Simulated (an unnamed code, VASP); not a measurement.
# Ga2SeS in two plane-wave programs, part 2 of 2

One calculation is typed for both programs; each brings its own data sets. How far apart do they land? Of the first pair: The structure shown is the start of the unnamed-code relaxation below; VASP solves that cell, so the two are compared at the walk's first step.

VASP 6.6.1 and the unnamed code.

So far: The starting structure; the unnamed code: relaxation, PBE; VASP: single point, PBE, start cell, pair 1.

**3. VASP: single point, PBE, start cell, pair 1 (continued)**

Level of this step: PBE; plane waves and PAW (Se, Ga_d, S) (VASP).

Numbers of over 12 decimals in the logs are rounded to 6 here.

From OUTCAR (step 3):

```text
ion  position               nearest neighbor table
   1  0.667  0.667  0.244-   2 2.40   2 2.40   2 2.40
   2  0.000  0.000  0.278-   3 2.37   1 2.40   1 2.40   1 2.40
   3  0.000  0.000  0.350-   2 2.37   4 2.40   4 2.40   4 2.40
   4  0.667  0.667  0.384-   3 2.40   3 2.40   3 2.40

  LATTYP: Found a hexagonal cell.
 ALAT       =     3.6689084052
 C/A-ratio  =     9.0013282843

 Subroutine GETGRP returns: Found  6 space group operations
 (whereof  6 operations were pure point group operations)

The static configuration has the point symmetry C_3v.

 Found     10 irreducible k-points:

   k-points           NKPTS =     10   k-points in BZ     NKDIM =     10   number of bands    NBANDS=     25

   dimension x,y,z NGX =    24 NGY =   24 NGZ =  216
   dimension x,y,z NGXF=    48 NGYF=   48 NGZF=  432

   ENCUT  =  400.0 eV  29.40 Ry    5.42 a.u.   5.98  5.98 53.86*2*pi/ulx,y,z

   NELECT =      38.0000    total number of electrons

 k-points in reciprocal lattice and weights: Automatic mesh
   0.00000000  0.00000000  0.00000000       0.016
   0.12500000  0.00000000  0.00000000       0.094
   0.25000000  0.00000000  0.00000000       0.094
   0.37500000  0.00000000  0.00000000       0.094
   0.50000000  0.00000000  0.00000000       0.047
   0.25000000  0.12500000  0.00000000       0.094
   0.37500000  0.12500000  0.00000000       0.188
   0.50000000  0.12500000  0.00000000       0.188
   0.50000000  0.25000000  0.00000000       0.094
  -0.37500000  0.25000000  0.00000000       0.094

 dipolmoment           0.000000      0.000000      0.044151 electrons x Angstroem

 average (electrostatic) potential at core
       1 -61.6553       2 -73.7056       3 -73.4760       4 -94.6135

 E-fermi :  -2.6977

 k-point     1 :       0.0000    0.0000    0.0000
  band No.  band energies     occupation
    ...
     15      -4.6255      2.00000
     16      -4.6255      2.00000
     17      -4.4474      2.00000
     18      -4.4474      2.00000
     19      -3.9889      2.00000
     20      -1.5058      0.00000
     21      -0.5333      0.00000
     22       1.0915      0.00000
     23       1.0915      0.00000
     24       1.3791      0.00000
    ...

 k-point     2 :       0.1250    0.0000    0.0000
  band No.  band energies     occupation
    ...
     15      -5.6753      2.00000
     16      -5.4082      2.00000
     17      -4.8621      2.00000
     18      -4.6896      2.00000
     19      -3.8897      2.00000
     20      -0.7055      0.00000
     21      -0.0511      0.00000
     22       0.7958      0.00000
     23       1.3808      0.00000
     24       1.5815      0.00000
    ...

 k-point     3 :       0.2500    0.0000    0.0000
  band No.  band energies     occupation
    ...
     15      -7.0293      2.00000
     16      -6.0564      2.00000
     17      -5.3803      2.00000
     18      -5.1469      2.00000
     19      -4.0445      2.00000
     20      -0.9737      0.00000
     21      -0.4374      0.00000
     22       1.4126      0.00000
     23       1.7137      0.00000
     24       1.7371      0.00000
    ...

  Total        1.5792866      1.5792862      2.4759164     -0.0000002      0.0000000     -0.0000000
  in kB        6.5723941      6.5723925     10.3038289     -0.0000010      0.0000000     -0.0000000
  external PRESSURE =       7.8162052 kB  Pullay stress =       0.0000000 kB

  energy-cutoff  :      400.00
  volume of cell :      384.99
      direct lattice vectors                 reciprocal lattice vectors
     3.668909000  0.000000000  0.000000000     0.272560590 -0.157362907  0.000000000
     1.834454000  3.177368000  0.000000000     0.000000000  0.314725899  0.000000000
     0.000000000  0.000000000 33.025049000     0.000000000  0.000000000  0.030280046

 POSITION                                       TOTAL-FORCE (eV/Angst)
 -----------------------------------------------------------------------------------
      3.66891      2.11825      8.06617         0.000000      0.000000     -1.085823
      0.00000      0.00000      9.18803        -0.000000     -0.000000      0.303811
      0.00000      0.00000     11.55585        -0.000000     -0.000000      1.207467
      3.66891      2.11825     12.67870         0.000000     -0.000000     -0.425455
 -----------------------------------------------------------------------------------
    total drift:                               -0.000233     -0.000507     -0.000235

  FREE ENERGIE OF THE ION-ELECTRON SYSTEM (eV)
  ---------------------------------------------------
  free  energy   TOTEN  =       -15.7433706936 eV

  energy  without entropy=      -15.7433706935  energy(sigma->0) =      -15.74337069

 vacuum level on the upper side and lower side of the slab         2.478         1.792

 total charge
# of ion       s       p       d       tot
------------------------------------------
    1        1.464   2.410   0.037   3.911
    2        0.900   0.829  10.011  11.740
    3        0.882   0.735  10.003  11.620
    4        1.350   2.343   0.000   3.693
--------------------------------------------------
tot          4.596   6.317  20.051  30.964

[... 3 further parts left out ...]
```

The gap is read on the k-mesh alone, so it is an upper bound where the band edges lie off the mesh.

**4. Comparison**

Known differences besides the potentials themselves: the unnamed code cuts the interaction across the vacuum, VASP repeats the sheet with a dipole correction (LDIPOL); the data sets hold 48 valence electrons in the unnamed code (on its default PAW (the set named soft_2) files) and 38 in VASP; the cutoff is 420 eV in the unnamed code and 400 eV in VASP. Total energies have different zeros and are not compared.

Forces (eV/Å; atoms numbered as in POSCAR):

| atom | unnamed code x, y, z | VASP x, y, z |
| --- | --- | --- |
| Se1 | 0.000, 0.000, -1.054 | 0.000, 0.000, -1.086 |
| Ga2 | 0.000, 0.000, 0.278 | 0.000, 0.000, 0.304 |
| Ga3 | 0.000, 0.000, 1.213 | 0.000, 0.000, 1.207 |
| S4 | 0.000, 0.000, -0.436 | 0.000, 0.000, -0.425 |

The forces differ by 12 meV/Å r.m.s., which is 2.5 % of the r.m.s. force of 0.492 eV/Å (both taken over all components). Where the cell holds vacuum, a pressure given here is an average over it and none of the material.

**5. The unnamed code: relaxation, PBE**

This run makes the geometry at which the two programs are then compared.

The structure compared here is the end of the unnamed-code relaxation.

This is the run of step 2 again, met here at its other cell.

**6. VASP: single point, PBE, relaxed cell, pair 2**

The same cell, functional, mesh and smearing now go to VASP, with its own data sets.

INCAR

```
SYSTEM = Ga2SeS
PREC = Accurate
ENCUT = 400
EDIFF = 1E-06
NELM = 120
ISMEAR = -1
SIGMA = 0.05
LREAL = .FALSE.
ALGO = Normal
GGA = PE
NBANDS = 25
LORBIT = 11
LWAVE = .FALSE.
LCHARG = .FALSE.
ISIF = 2
LDIPOL = .TRUE.
IDIPOL = 3
DIPOL = 0.5 0.5 0.314
LVHAR = .TRUE.
LASPH = .TRUE.
GGA_COMPAT = .FALSE.
EFERMI = MIDGAP
NELMDL = -8
KPAR = 2
```

POSCAR

```
Ga2SeS
1.0
    3.7216038207     -0.0000000029      0.0000000000
    1.8608019129      3.2230034501      0.0000000000
    0.0000000000      0.0000000000     33.0250492031
Se Ga S
1 2 1
Direct
    0.6666666667      0.6666666667      0.2412400878
    0.0000000000      0.0000000000      0.2779666081
    0.0000000000      0.0000000000      0.3527744631
    0.6666666667      0.6666666667      0.3842999654
```

KPOINTS

```
Automatic mesh
0
Gamma
8 8 1
0 0 0
```

The projector-augmented-wave data sets are Se, Ga_d and S (PBE family, release 64).

The run is started by

```sh
$ mpirun -np 2 vasp_std
```

The log of the run:

```text
[... set-up lines as in an earlier step ...]
 entering main loop
       N       E                     dE             d eps       ncg     rms          rms(c)
DAV:   1     0.227657167416E+03    0.22766E+03   -0.14645E+04   596   0.108E+03
DAV:   2     0.127804626801E+02   -0.21488E+03   -0.21142E+03   638   0.249E+02
DAV:   3    -0.152904290585E+02   -0.28071E+02   -0.27869E+02   721   0.941E+01
DAV:   4    -0.162521174103E+02   -0.96169E+00   -0.95989E+00   720   0.201E+01
[...]
DAV:  24    -0.158707691919E+02   -0.23291E-05   -0.69507E-08   454   0.165E-03    0.174E-04
DAV:  25    -0.158707703814E+02   -0.11895E-05   -0.25661E-08   400   0.205E-03    0.877E-05
DAV:  26    -0.158707712798E+02   -0.89833E-06   -0.18167E-08   396   0.818E-04
   1 F= -.15870771E+02 E0= -.15870771E+02  d E =-.342851E-09
```

From OUTCAR (step 6):

```text
  Total       -0.0503320     -0.0503320     -0.0800108     -0.0000000      0.0000000     -0.0000000
  in kB       -0.2035733     -0.2035733     -0.3236122     -0.0000000      0.0000000     -0.0000000
  external PRESSURE =      -0.2435862 kB  Pullay stress =       0.0000000 kB

 POSITION                                       TOTAL-FORCE (eV/Angst)
 -----------------------------------------------------------------------------------
      3.72160      2.14867      7.96697        -0.000000     -0.000000     -0.025556
      0.00000      0.00000      9.17986        -0.000000      0.000000      0.027407
      0.00000      0.00000     11.65039         0.000000     -0.000000     -0.013446
      3.72160      2.14867     12.69153        -0.000000      0.000000      0.011596
 -----------------------------------------------------------------------------------
    total drift:                               -0.000001     -0.000001     -0.001356

  FREE ENERGIE OF THE ION-ELECTRON SYSTEM (eV)
  ---------------------------------------------------
  free  energy   TOTEN  =       -15.8707712798 eV

  energy  without entropy=      -15.8707712794  energy(sigma->0) =      -15.87077128

[... 1 part as in an earlier step ...]

[... 2 further parts left out ...]
[key lines of the parts left out:]
E-fermi :  -2.8590
```

**7. Side by side**

What differs besides the data sets and the points named for the pairs above, as far as they apply: the data sets hold 48 valence electrons in the unnamed code (on its default PAW (the set named soft_2) files) and 38 in VASP. Total energies have different zeros and are not compared.

Compared:

| quantity | unnamed code | VASP | difference |
| --- | --- | --- | --- |
| gap on the k mesh (eV) | 2.028 | 2.023 | +0.004 |

The largest component of a force difference here is 27 meV/Å. A gap on the mesh is an upper bound, since the band edges may lie between its points. Where the cell holds vacuum, a pressure given here is an average over it and none of the material.

**8. Summary of results**

| Item | Value |
| --- | --- |
| r.m.s. force difference (single point, PBE, start cell, pair 1) | 2.5 % of the r.m.s. force |
| difference in gap on the k mesh (single point, PBE, relaxed cell, pair 2) | 0.0043 eV |
| r.m.s. force difference (single point, PBE, relaxed cell, pair 2) | 12 meV/Å |

What this shows: The r.m.s. force difference is 12 meV/Å (single point, PBE, relaxed cell, pair 2), at about the 12 meV/Å picked in this series as the mark of a large difference. The data sets hold unlike numbers of valence electrons (48 in the unnamed code and 38 in VASP), so part of the differences may come from the potentials. 1 further pair of this series is not shown here. Such differences can come from data sets, numerical settings and the points named under the comparisons, not from the functional's error against experiment.

[Lines on the potential files, build, host, timing and source positions are cut from VASP's logs without a mark.]

[Logs are printed without paths, hosts, clocks, repeated set-up lines and the standing remarks that a program may print on its own settings, such as how far it seeks lower states.]

[Hosts, paths, dates, database ids (printed as entryN), source tags and the programs' standing remarks are cut or masked in the printed files.]

[VASP runs that did not converge can be left out without a line of their own.]
